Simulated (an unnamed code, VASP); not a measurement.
# CsPbBr3: VASP beside the unnamed code, part 2 of 2

Aim: how closely do two programs agree when they are given the same cell, functional and k mesh? The cell is taken from a series of runs on this material, whose earlier steps may have relaxed, scaled, displaced or heated it; both programs get it as it stands.

VASP 6.6.1 and the unnamed code.

So far: Set-up; VASP: G0W0 gap, r2SCAN.

## 3. The unnamed code: G0W0 gap, r2SCAN

Level of this step: the unnamed code beside VASP: G0W0 on Kohn-Sham DFT, plane waves, r2SCAN (unnamed code).

The unnamed code runs on its PAW soft_1 files.

The same cell, functional and mesh now go to the unnamed code, which takes its cutoff from its data sets.

File input.yaml:

```yaml
crystal:
  lattice:
    - [5.87, 0.0, 0.0]
    - [0.0, 5.87, 0.0]
    - [0.0, 0.0, 5.87]
  atoms:
    - { symbol: Cs, position: [0.0, 0.0, 0.0] }
    - { symbol: Pb, position: [0.5, 0.5, 0.5] }
    - { symbol: Br, position: [0.0, 0.5, 0.5] }
    - { symbol: Br, position: [0.5, 0.0, 0.5] }
    - { symbol: Br, position: [0.5, 0.5, 0.0] }
kpoints:
  mp_grid: { grid: [2, 2, 2] }
hamiltonian:
  xc: r2scan
  pseudopotentials: { kind: paw, paw: { folder: soft_1 } }
scf:
  occupations: { method: fixed }
gw:
  n_empty_bands: 459
  ecut_chi: 100
  qp_bands: [v2, c2]
  qp_kpoints: band_edges
  screening: { model: contour_deformation }
```

Command:

```sh
> dft run input.yaml --threads 2 --pin off --max-ram 92160MiB --backend cuda --events-out ev --progress --plain --runs-dir out --devices 1 --max-vram 13GiB
```

Numbers of over 12 decimals in the logs are rounded to 6 here.

Log:

```text
GPUs: using 1 of 1 available (devices: 1).
Engine: dft, x86_64-unknown-linux-gnu
Pseudopotentials: kind: paw
Pseudopotential: Cs, paw, valence charge 9, recommended cutoff 500 eV (meta_gga), soft_1/Cs.paw
Pseudopotential: Pb, paw, valence charge 14, recommended cutoff 500 eV (meta_gga), soft_1/Pb.paw
Pseudopotential: Br, paw, valence charge 7, recommended cutoff 500 eV (meta_gga), soft_1/Br.paw
Functional definition: r2SCAN
  parameter k0 = 0.174
  parameter k1 = 0.065
  parameter a1 = 4.9479
  exchange = r2scan_x(k0 = k0, k1 = k1, a1 = a1)
  correlation = r2scan_c
device memory: the entry about to start is reckoned to put 2.0 GiB on a device that reports 47.9 GiB free (of which the cap on the GPU budget leaves the run 13.0 GiB)
GPU FFT provider: cuFFT
GPU libraries: cuBLAS 13.8.2, cuFFT 12.4.0, cuSOLVER 12.3.4
Crystal: 5 atoms, lattice volume = 202.262 Å³
Basis set: ecut = 500 eV, 5137 PW (Γ), exchange–correlation on 180×180×180 points (64 copies of the dense FFT grid, shifted against one another)
Bands: 27, of which v1, the nominal top of the filled ones, is band 22 counted from 1 (21 counted from 0)
Symmetry: 48 space group operations
Space group: Pm-3m (ITA 221), of the structure as read, at distance tolerance 5.9e-5 Å
k-points: 4 of 8
Non-local potential: Cs, projectors of the file, l = 0: 3, l = 1: 2, l = 2: 2, l = 3: 2
Non-local potential: Pb, projectors of the file, l = 0: 2, l = 1: 2, l = 2: 2, l = 3: 1
Non-local potential: Br, projectors of the file, l = 0: 2, l = 1: 2, l = 2: 2
PAW form: soft (Blöchl's): semilocal exchange-correlation on the pseudo side does not see the compensation charge
PAW frozen core: Cs, regenerated for the run's functional (the file was generated under x = pbe(κ = 0.804, μ = 0.219515), c = pbe(β = 0.066725))
PAW frozen core: Pb, regenerated for the run's functional (the file was generated under x = pbe(κ = 0.804, μ = 0.219515), c = pbe(β = 0.066725))
PAW frozen core: Br, regenerated for the run's functional (the file was generated under x = pbe(κ = 0.804, μ = 0.219515), c = pbe(β = 0.066725))
PAW one-centre angular grid: Cs, 302 points (default); XC on 160 Gauss nodes
PAW one-centre angular grid: Pb, 590 points (default); XC on 160 Gauss nodes
PAW one-centre angular grid: Br, 302 points (default); XC on 160 Gauss nodes
Initial density: superposition of atomic densities (chi_scale 0.1, normalization cell, long waves kept (reshape's long-wave potential 0.00 eV rms))
Initial wavefunctions: pseudopotential atomic-orbital guess
GPU buffer pool allocated for 91125 grid points (all kernels)
GPU transforms: local potential and band sums: pruned to the plane-wave sphere, on 45×45×45
Functional: x = r2scan, c = r2scan; τ floored in thin density (d = 2e-4 eV/Å³)
SCF iter   1: F=—  HF=-25995.114236 eV  |F-HF|=—  |Δ(HF+E_count)|=         —  Δρ=1.95e-2  dr2=1.89e0  dr2_τ=1.21e-2  ethr=3.10e-3  ⟨swp⟩=5.0  Hψ=460  notcnv=0  defer=8
preconditioner: auto → Resta (q_TF=auto, 2.116 Å⁻¹)  ε∞=3.3  [insulator: Δε(μ)=1.708 eV  Ē_g=8.786 eV  n_scr=26 (ndim 8)  ℏωp=13.3 eV  f_vac=0.011  ε∞_Penn≈3.3]
SCF iter   2: F=—  HF=-25994.656453 eV  |F-HF|=—  |Δ(HF+E_count)|=   4.58e-1  Δρ=1.11e-2  dr2=7.75e-1  dr2_τ=1.62e-2  ethr=3.10e-3  ⟨swp⟩=2.5  Hψ=158  notcnv=0  defer=8
SCF iter   3: F=—  HF=-25994.327389 eV  |F-HF|=—  |Δ(HF+E_count)|=   3.29e-1  Δρ=2.48e-3  dr2=1.88e-2  dr2_τ=7.96e-4  ethr=1.76e-3  ⟨swp⟩=3.5  Hψ=226  notcnv=0  defer=8
SCF iter   4: F=—  HF=-25994.328168 eV  |F-HF|=—  |Δ(HF+E_count)|=   7.79e-4  Δρ=6.93e-4  dr2=1.48e-3  dr2_τ=8.27e-5  ethr=4.26e-5  ⟨swp⟩=2.8  Hψ=204  notcnv=0  defer=10
SCF iter   5: F=—  HF=-25994.328976 eV  |F-HF|=—  |Δ(HF+E_count)|=   8.09e-4  Δρ=1.57e-4  dr2=4.82e-5  dr2_τ=3.86e-6  ethr=3.35e-6  ⟨swp⟩=2.8  Hψ=207  notcnv=0  defer=10
SCF iter   6: F=—  HF=-25994.329082 eV  |F-HF|=—  |Δ(HF+E_count)|=   1.06e-4  Δρ=3.25e-5  dr2=1.67e-6  dr2_τ=1.80e-7  ethr=1.10e-7  ⟨swp⟩=2.0  Hψ=198  notcnv=0  defer=10
SCF iter   7: F=-25994.329085 eV  HF=-25994.329085 eV  |F-HF|=5.35e-8  |Δ(HF+E_count)|=   2.31e-6  Δρ=3.89e-6  dr2=2.62e-8  dr2_τ=3.53e-9  ethr=2.27e-10  ⟨swp⟩=10.8  Hψ=556  notcnv=0
SCF 1 converged in 7 iterations: F = -25994.329085 eV  dr2 = 2.62e-8
  greatest PAW one-centre occupation: 0.983 electrons in one spin orbital (limit 2), on the Pb atom at site 1 (counted from 0), in its partial waves of l = 2
device memory: the entry about to start is reckoned to put 2.6 GiB on a device that reports 50.8 GiB free (of which the cap on the GPU budget leaves the run 13.0 GiB)
NSCF: frozen V_eff on 4 k-points
the band table was solved once the SCF had ended and its energy, with any forces and stress, was formed, with the checks that follow a solve (536 applications of the Hamiltonian). They found nothing against the state; the energy, forces and stress were not computed again (output.eigenvalues in the input reference)
device memory: the entry about to start is reckoned to put 2.5 GiB on a device that reports 50.8 GiB free (of which the cap on the GPU budget leaves the run 13.0 GiB)
NSCF: frozen V_eff on 4 k-points
G₀W₀ screening: q 1/4
[... further progress lines ...]
SCF converged after 7 iterations
Free energy (F): -25994.329085 eV
Harris-Foulkes:  -25994.329085 eV  (|F-HF|=5.35e-8)
Internal energy: -25994.329085 eV  (E = F + TS)
E sigma→0 (E₀):  -25994.329085 eV
Fermi energy:    3.638595 eV
--- Per-component energies (eV) ---
  E_band       = -263.607634
  E_kinetic    = 833.929427
  E_local      = -2555.443867  (includes V_loc(G=0)·N_el)
  E_nonlocal   = 481.350978
  E_hartree    = 946.711811
  E_xc         = -917.941297
  E_vxc        = -665.936018  (∫ρ·V_xc dr)
  E_paw        = -22510.731049  (= ΣΔE_a)
  E_vpaw       = -286.562348  (= ΣTr[D̂ρ^β])
  E_aug_tail   = -0.000018  (compensation charges beyond the density's cutoff)
  E_vtau       = 35.631085  (kinetic-family band-sum trace: ∫τ·v_τ [+ j·A + Jᵃ·Aᵃ] dr)
  E_ewald      = -2272.745672
  E_core_change = 0.540602  (= ΣΔE_core)
  E_smearing   = -0.000000  (= −TS)
  E_closure    = -0.000000  (closes the sum)
  Σ components = -25994.329085   (vs F -25994.329085, Δ=0.00e0)
--- Band table (eV) ---
  k-point 0: bands = [... 18 lower, 1.3624, 1.4861, 1.4861, 1.4861, 7.1519, 8.1185, 8.1185, 8.9378, ... 1 higher]
  k-point 1: bands = [... 18 lower, 1.2347, 1.3766, 1.3766, 2.1399, 6.5661, 8.5935, 9.1516, 9.1711, ... 1 higher]
  k-point 2: bands = [... 18 lower, 1.1417, 1.2484, 1.8555, 2.9062, 6.0731, 6.0731, 8.8999, 9.3384, ... 1 higher]
  k-point 3: bands = [... 18 lower, 1.8669, 1.8669, 1.8669, 3.6386, 5.5219, 5.5219, 5.5219, 8.7109, ... 1 higher]
--- G₀W₀: contour deformation, 6 samples at zero and on the imaginary axis and 1 off it, 8 q-points, 459 empty bands' worth ---
  eigenvalues of the whole cell's RPA ε∞ on this k-mesh (on a slab, of 1 + 4πα/V) = 8.1023, 8.1023, 8.1023; static W/v taken at q = 0 is 0.123421
  bands read: the sum over 481 bands ends inside a degenerate multiplet in 2 slots, whose members it reads at an even weight; the widest, k=0: bands 481 to 483 (counted from 1) at 1/3 each
  gw.qp_kpoints: band_edges: 4 of 4 stored k-points solved, in 1 pass; an edge of the gap read off the rows below is read off those points alone
    ik  band        ε_KS         Σx   Σc(E_QP)       V_xc       Z   E_QP_lin       E_QP  E_QP is
     0    21      1.4861   -19.3442     2.7296   -15.8835  0.7435     0.7374     0.7551  root
     0    22      1.4861   -19.3442     2.7296   -15.8835  0.7435     0.7374     0.7551  root
     0    23      7.1519    -3.6150    -3.4012    -6.9714  0.8071     7.1071     7.1070  root
     0    24      8.1185    -3.3190    -3.3872    -6.8664  0.8064     8.2793     8.2787  root
     1    21      1.3766   -19.0602     2.7652   -15.5336  0.7425     0.5957     0.6152  root
     1    22      2.1399   -20.0929     2.1425   -17.3594  0.7541     1.5387     1.5490  root
     1    23      6.5661    -8.8740    -3.7287   -13.0133  0.7728     6.9813     6.9767  root
     1    24      8.5935    -4.4837    -3.4869    -8.1027  0.7998     8.7260     8.7256  root
     2    21      1.8555   -19.6004     2.6963   -16.1689  0.7464     1.1028     1.1202  root
     2    22      2.9062   -19.9681     1.7595   -17.6733  0.7622     2.3631     2.3709  root
     2    23      6.0731    -8.4075    -3.6266   -12.3920  0.7779     6.4343     6.4310  root
     2    24      6.0731    -8.4075    -3.6266   -12.3920  0.7779     6.4343     6.4310  root
     3    21      1.8669   -19.6406     2.6992   -16.2074  0.7464     1.1155     1.1328  root
     3    22      3.6386   -20.0012     1.4578   -18.0637  0.7680     3.1530     3.1589  root
     3    23      5.5219    -7.6661    -3.5555   -11.5188  0.7835     5.8213     5.8191  root
     3    24      5.5219    -7.6661    -3.5555   -11.5188  0.7835     5.8213     5.8191  root
```

The job ended after 13 s (1 × NVIDIA H100 80GB HBM3 (shared by up to 6 runs) with 2 threads of AMD EPYC 7R13 (Zen 3), shared host; peak memory 1.7 GiB).

## 4. Comparison

Known differences besides the potentials themselves: VASP keeps PBE cores, the unnamed code makes them for the functional; fixed occupations in the unnamed code, narrow Gaussian smearing in VASP; the data sets hold 44 valence electrons in the unnamed code (on its PAW soft_1 files) and 46 in VASP; the cutoff is 500 eV in the unnamed code and 300 eV in VASP; the unnamed code integrates over frequency by contour deformation, VASP on a grid of NOMEGA points; the unnamed code's G0W0 levels solve the quasiparticle equation, VASP's are linearised. Total energies have different zeros and are not compared.

The two programs side by side:

```csv
quantity,unnamed code,VASP,difference
G0W0 gap on the mesh (eV),2.66,3.27,-0.61
Kohn-Sham gap under it (eV),1.88,1.89,0.00
```

VASP's log warns that its frequency grid doesn't suit quasiparticle energies on this mesh.

## 5. Summary of results

| Item | Value |
| --- | --- |
| difference in G0W0 gap on the mesh (G0W0 gap, r2SCAN) | -0.61 eV |

In words: The difference in G0W0 gap on the mesh is -0.61 eV (G0W0 gap, r2SCAN). The data sets hold unlike numbers of valence electrons (44 in the unnamed code and 46 in VASP), so part of the differences may come from the potentials. What causes the difference of the G0W0 gap, r2SCAN pair stays open here. How closely two codes agree says nothing of how well the functional describes the real material.

## Going back to the frequency grid

The main run discussed here is from an earlier part, so its input isn't shown above.

One thing was left open. The log of VASP's G0W0 run says:

```text
 -----------------------------------------------------------------------------
|                                                                             |
|           W    W    AA    RRRRR   N    N  II  N    N   GGGG   !!!           |
|           W    W   A  A   R    R  NN   N  II  NN   N  G    G  !!!           |
|           W    W  A    A  R    R  N N  N  II  N N  N  G       !!!           |
|           W WW W  AAAAAA  RRRRR   N  N N  II  N  N N  G  GGG   !            |
|           WW  WW  A    A  R   R   N   NN  II  N   NN  G    G                |
|           W    W  A    A  R    R  N    N  II  N    N   GGGG   !!!           |
|                                                                             |
|     Automatic setting of frequency mesh for GW failed. Frequency mesh       |
|     properly not suitable for determining QP energies. Consider             |
|     increasing number of kpoints.                                           |
|                                                                             |
 -----------------------------------------------------------------------------
```

With NOMEGA = 64 and the range left to VASP, the grid reaches 265 eV, and near 10 eV its points lie 1.45 eV apart. Its first step, 1.50 eV, is too large beside a starting gap of 1.89 eV. The warning suggests more k points, but the grid itself can be refined on the same mesh. Unless CSHIFT is set, fewer frequencies also mean a wider broadening of the response, and a wide broadening shifts the quasiparticle levels.

The cure is more frequencies, with the end of the grid's dense part (OMEGAMAX) set by hand. CSHIFT is fixed as well, or the broadening would change with every grid. After a fresh ground state and empty bands, the GW step runs with these changes:

```diff
-NBANDS = 482
+NBANDS = 484
-NOMEGA = 64
+NOMEGA = 384
+MAXMEM = 1400
+OMEGAMAX = 30
+CSHIFT = 0.2
```

MAXMEM only caps each rank's memory. NBANDS is rounded up to a multiple of the ranks. Started by `mpirun -np 11 vasp_std`, it gives these band edges in OUTCAR:

```text
 k-point   4 :       0.5000    0.5000    0.5000
  band No.  KS-energies  QP-energies   sigma(KS)   V_xc(KS)     V^pw_x(r,r')   Z            occupation Imag(sigma)
    ...
     23       0.8457      -0.0041     -14.6200     -13.5076     -15.9549       0.7640       2.0000       0.0382
     24       2.7328       2.6697      -9.0553      -8.9739      -5.6157       0.7744       0.0000      -0.0472
```

The series that tests it:

| run | NOMEGA | OMEGAMAX (eV) | CSHIFT (eV) | spacing near 10 eV (eV) | grid warning | gap (eV) |
| --- | --- | --- | --- | --- | --- | --- |
| first run | 64 | default | default | 1.45 | yes | 3.269 |
| the same again | 64 | default | default | 1.45 | yes | 3.269 |
| test | 192 | 30 | 0.4 | 0.30 | no | 2.701 |
| test | 192 | 30 | 0.2 | 0.30 | no | 2.684 |
| rerun | 384 | 30 | 0.2 | 0.15 | no | 2.674 |

Doubling the grid from 192 to 384 points moves the gap by 10 meV, and the warning is gone. Halving the broadening from 0.4 to 0.2 eV moves it by 17 meV. So the frequency integration is now good to about 0.03 eV. The first run was on 1 × NVIDIA H100 80GB HBM3 (shared with other runs) with 1 MPI rank × 4 threads of AMD EPYC 7R13 (Zen 3), shared host. The new runs used another build of VASP 6.6.1, on 11 MPI ranks of AMD EPYC (Zen 3) in a virtual machine, shared host.

The quasiparticle gap on this mesh is 2.67 eV, not 3.27 eV: the first grid put it 0.59 eV (22 %) too high. The GW correction to the starting gap is +0.79 eV in place of +1.38 eV. Any other number that rests on VASP's first quasiparticle levels is still that of the coarse grid. Convergence in the bands, the response cutoff and the k mesh is a separate matter, which this test doesn't settle.

Beside the unnamed code, whose run is unchanged:

| quantity (eV) | unnamed code | VASP, first | VASP, rerun | difference, first | difference, rerun |
| --- | --- | --- | --- | --- | --- |
| G0W0 gap | 2.66 | 3.27 | 2.67 | -0.61 | -0.01 |

The two programs' G0W0 gaps were 0.61 eV apart, and now are 0.01 eV apart. Most of the first difference came from VASP's frequency grid.

[Lines on the potential files, build, host, timing and source positions are cut from VASP's logs without a mark.]

[Logs are printed without paths, hosts, clocks, repeated set-up lines and the standing remarks that a program may print on its own settings, such as how far it seeks lower states.]

[Hosts, paths, dates, database ids (printed as entryN), source tags and the programs' standing remarks are cut or masked in the printed files.]
